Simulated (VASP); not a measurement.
Crystal: Os.

```
CELL_PARAMETERS angstrom
2.77081 -1.65241 0.00000
2.77081 1.65241 0.00000
-1.54633 0.00000 7.17025
ATOMIC_POSITIONS crystal
Os 0.96800 0.60200 0.09970
Os 0.39800 0.03200 0.40030
Os 0.03200 0.39800 0.90030
Os 0.60200 0.96800 0.59970
```

| Item | Value |
| --- | --- |
| Program | VASP 6.6.1 |
| Task | relaxation of cell and atoms |
| Functional | PBE |
| Potentials or basis | VASP PAW PBE potentials, release 64 (Os) |
| Cutoff | 600 eV |
| k mesh | 6 × 6 × 4 |
| Occupations | gaussian, width 0.1 eV |
| Spin | no spin polarisation |

At the start: pressure 172.2 GPa; volume 16.41 Å³/atom.

Task: How do energy, volume and symmetry change on relaxing?

Result: Over 56 steps the energy falls by 10691.0 meV/atom and the volume is 14.36 Å³/atom (-12.5 %); space group Fm-3m (No. 225, to 0.05 Å).

The path:
| step | energy change (eV) | largest force (eV/Å) | pressure (GPa) | volume (Å³) |
| --- | --- | --- | --- | --- |
| 1 | 0.0000 | 70.1235 | 172.20 | 65.66 |
| 3 | 53.4320 | 153.4295 | 158.20 | 135.06 |
| 5 | -29.7189 | 10.6156 | 5.23 | 100.68 |
| 7 | -36.2224 | 1.4107 | -33.68 | 78.37 |
| 9 | -37.5439 | 0.6685 | -8.27 | 69.00 |
| 11 | -37.6076 | 0.1709 | -15.88 | 70.36 |
| 13 | -38.9540 | 1.6488 | 35.35 | 57.27 |
| 15 | -39.9091 | 1.5968 | 64.66 | 52.47 |
| 17 | -41.8437 | 0.8772 | 18.72 | 55.96 |
| 19 | -41.9214 | 0.8167 | 11.10 | 56.88 |
| 21 | -42.0674 | 0.6934 | -1.13 | 58.55 |
| 23 | -42.0858 | 0.6559 | -1.54 | 58.60 |
| 25 | -42.1344 | 0.6468 | 4.57 | 57.68 |
| 27 | -42.1615 | 0.5794 | 1.32 | 58.11 |
| 29 | -42.1983 | 0.4321 | -10.62 | 59.92 |
| 31 | -42.2311 | 0.4993 | -6.27 | 59.17 |
| 33 | -42.3425 | 0.6796 | -2.54 | 58.45 |
| 35 | -42.3705 | 0.8186 | 0.48 | 57.96 |
| 37 | -42.5406 | 1.0986 | 2.52 | 57.42 |
| 39 | -42.6134 | 0.8111 | -1.79 | 57.90 |
| 41 | -42.6702 | 0.5998 | 0.99 | 57.40 |
| 43 | -42.7169 | 0.4834 | 0.37 | 57.42 |
| 45 | -42.7502 | 0.2713 | 0.37 | 57.37 |
| 47 | -42.7586 | 0.1423 | -0.90 | 57.54 |
| 49 | -42.7612 | 0.1034 | 0.50 | 57.34 |
| 51 | -42.7625 | 0.0818 | 0.00 | 57.41 |
| 53 | -42.7637 | 0.0451 | 0.22 | 57.38 |
| 55 | -42.7638 | 0.0290 | -0.36 | 57.46 |
| 56 | -42.7639 | 0.0327 | -0.16 | 57.43 |

Final structure:
```xyz
4
Lattice="2.3705 -1.3667 -0.0375 2.3705 1.3667 -0.0375 -1.4457 0.0000 8.8865" Properties=species:S:1:pos:R:3 pbc="T T T"
Os    1.2394    0.6849    3.3042
Os    2.7787    0.6849    1.0640
Os    2.0559   -0.6849    5.5073
Os    0.5166   -0.6849    7.7475
```

Caveat: the k points lie up to 0.44 Å⁻¹ apart in the final cell.

The PBE cell relaxation behind this (4 atoms in its input) took 28 min of wall time on one MPI rank of Intel Xeon 6975P-C (Granite Rapids). The command was `mpirun -np 1 vasp_std > vasp.out`. The host was shared with other jobs.

Follow-up:

There is a warning in the output of the VASP run above:

```
Your highest band is occupied at some k-points! Unless you are
performing a calculation for an insulator or semiconductor, without
unoccupied bands, you have included TOO FEW BANDS!! Please increase
the parameter NBANDS in file INCAR to ensure that the highest band
is unoccupied at all k-points. It is always recommended to include
a few unoccupied bands to accelerate the convergence of
molecular-dynamics runs (even for insulators or semiconductors),
since the presence of unoccupied bands improves wavefunction
prediction and helps to suppress 'band-crossings'.
```

With 20 bands the highest one wasn't always empty. A run without an empty band can't tell whether further states should be occupied, and if they should, its results are off.

The run was repeated with this line in the INCAR, and nothing else changed:

```
NBANDS = 28
```

The warning no longer appears.

|  | first run | second run |
| --- | --- | --- |
| relaxed volume per atom (Å³) | 14.36 | 14.36 |

Here the values hardly move, which could only be known by checking.

Both runs used VASP 6.6.1, the later one in a build with local bug fixes. The second took 39 min on one core of an Intel Xeon Platinum 8259CL, on a shared host.
